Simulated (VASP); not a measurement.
InSb3:

```
Sb In
1.0
     0.00000    3.79455    3.79455
     3.79455    0.00000    3.79455
     3.79455    3.79455    0.00000
Sb In
3 1
Direct
  0.50000 0.50000 0.50000
  0.75000 0.75000 0.75000
  0.25000 0.25000 0.25000
  0.00000 0.00000 0.00000
```

| Item | Value |
| --- | --- |
| Program | VASP 6.6.1 |
| Task | relaxation of cell and atoms |
| Functional | PBE0 |
| Potentials or basis | VASP PAW PBE potentials, release 64 (Sb, In_d) |
| Cutoff | 600 eV |
| k mesh | 4 × 4 × 4 |
| Occupations | fermi-dirac, width 0.05 eV |
| Spin | no spin polarisation |

At the start: pressure -4.6 GPa; volume 27.32 Å³/atom.

Task: How do energy, volume and symmetry change on relaxing?

Result: Over 4 steps the energy falls by 38.5 meV/atom and the volume is 25.16 Å³/atom (-7.9 %); space group Fm-3m (No. 225, to 0.1 Å) before and after.

The path:
| step | energy change (eV) | largest force (eV/Å) | pressure (GPa) | volume (Å³) |
| --- | --- | --- | --- | --- |
| 1 | 0.0000 | 0.0000 | -4.60 | 109.27 |
| 2 | -0.1292 | 0.0000 | 2.53 | 97.32 |
| 3 | -0.1539 | 0.0000 | 0.26 | 100.20 |
| 4 | -0.1542 | 0.0000 | -0.06 | 100.64 |

Final structure:
```
Sb In
1.0
     0.00000    3.69185    3.69185
     3.69185    0.00000    3.69185
     3.69185    3.69185    0.00000
Sb In
3 1
Direct
  0.50000 0.50000 0.50000
  0.75000 0.75000 0.75000
  0.25000 0.25000 0.25000
  0.00000 0.00000 0.00000
```

Caveat: the highest band isn't always empty, so the run may have too few bands; the PAW data sets were made with another functional, which shifts forces and pressure a little.

Cost: the PBE0 cell relaxation behind this (4 atoms in its input) needed 2.7 h (wall time) on one MPI rank of Intel Xeon 6975P-C (Granite Rapids). Command: `mpirun -np 1 vasp_std > vasp.out`. The host was shared with other jobs.

A closer look at the VASP input:

The output of the VASP run above holds a warning:

```
Your highest band is occupied at some k-points! Unless you are
performing a calculation for an insulator or semiconductor, without
unoccupied bands, you have included TOO FEW BANDS!! Please increase
the parameter NBANDS in file INCAR to ensure that the highest band
is unoccupied at all k-points. It is always recommended to include
a few unoccupied bands to accelerate the convergence of
molecular-dynamics runs (even for insulators or semiconductors),
since the presence of unoccupied bands improves wavefunction
prediction and helps to suppress 'band-crossings'.
```

With 18 bands the highest one wasn't always empty. A run without an empty band can't tell whether further states should be occupied, and if they should, its results are off.

So the calculation was run again with this line in the INCAR, and nothing else changed:

```
NBANDS = 26
```

The warning no longer appears.

|  | first run | second run |
| --- | --- | --- |
| relaxed volume per atom (Å³) | 25.16 | 25.16 |

Here the values hardly move, which could only be known by checking.

Both runs used VASP 6.6.1, the later one in a build with local bug fixes. The second took 8.5 h on one core of an Intel Xeon Platinum 8375C, on a shared host.
